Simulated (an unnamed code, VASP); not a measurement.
P4Ir: VASP beside the unnamed code

```
P Ir
1.0
     4.58500    0.00000    0.00000
     0.00000    4.58500    0.00000
     0.00000    0.00000    4.58500
P Ir
4 1
Direct
  0.00000 0.00000 0.00000
  0.50000 0.50000 0.00000
  0.50000 0.00000 0.50000
  0.00000 0.50000 0.50000
  0.50000 0.50000 0.50000
```

Change from the starting cell: species swapped into the Mn4N type (Pm-3m, No. 221).

Alike in both runs: task relaxation of cell and atoms; functional PBE; k mesh 8 × 8 × 8; occupations gaussian, width 0.1 eV; no spin polarisation.

|  | VASP | unnamed code |
| --- | --- | --- |
| version | VASP 6.6.1 | unnamed code |
| potentials or method | VASP PAW PBE potentials, release 64 (P, Ir), cutoff 600 eV | scalar-relativistic, plane waves, PAW |
| valence electrons in the cell | 29 | 37 |

The unnamed code gave:

- gap on the k mesh at the Fermi level, each at its own relaxed structure (eV): none
- relaxed volume (Å³/atom): 19.36
- relaxed cell length with the largest relative difference (Å): 4.592

**Question.** Which values does VASP return?

**Answer.** gap on the k mesh at the Fermi level, each at its own relaxed structure (eV): none; relaxed volume (Å³/atom): 19.43; relaxed cell length with the largest relative difference (Å): 4.597.

A gap of «none» marks a metal or a gap that the smearing closes. VASP's potentials hold 29 valence electrons a cell and the unnamed code's 37, so a difference there can come from the potentials and not from the codes.

Neither program's run includes spin-orbit coupling. Noted on VASP's run: too few bands were computed for a metal, which may touch its energy and stress.

How long it took:

- unnamed code: 12 s of wall time on 1 thread of an Intel Xeon Platinum 8559C (Emerald Rapids), started by `dft run input.yaml --threads 1 --pin off --max-ram 2048MiB --backend cpu --events-out ev --progress --plain --runs-dir out`.

Each time is that of a single run on a host shared with other jobs, which can slow it. The unnamed code's time covers its whole relaxation, of 3 steps. The unnamed code was a development build.

Refining the calculation:

The output of the VASP run above holds a warning:

```
Your highest band is occupied at some k-points! Unless you are
performing a calculation for an insulator or semiconductor, without
unoccupied bands, you have included TOO FEW BANDS!! Please increase
the parameter NBANDS in file INCAR to ensure that the highest band
is unoccupied at all k-points. It is always recommended to include
a few unoccupied bands to accelerate the convergence of
molecular-dynamics runs (even for insulators or semiconductors),
since the presence of unoccupied bands improves wavefunction
prediction and helps to suppress 'band-crossings'.
```

With 18 bands the highest one wasn't always empty. A run without an empty band can't tell whether further states should be occupied, and if they should, its results are off.

The run was repeated with this line in the INCAR, all else as before:

```
NBANDS = 26
```

The warning no longer appears.

|  | first run | second run |
| --- | --- | --- |
| relaxed volume per atom (Å³) | 19.43 | 19.43 |
| relaxed length of the first cell vector (Å) | 4.597 | 4.597 |

Here the values hardly move, which could only be known by checking.

Both runs used VASP 6.6.1, the later one in a build with local bug fixes.
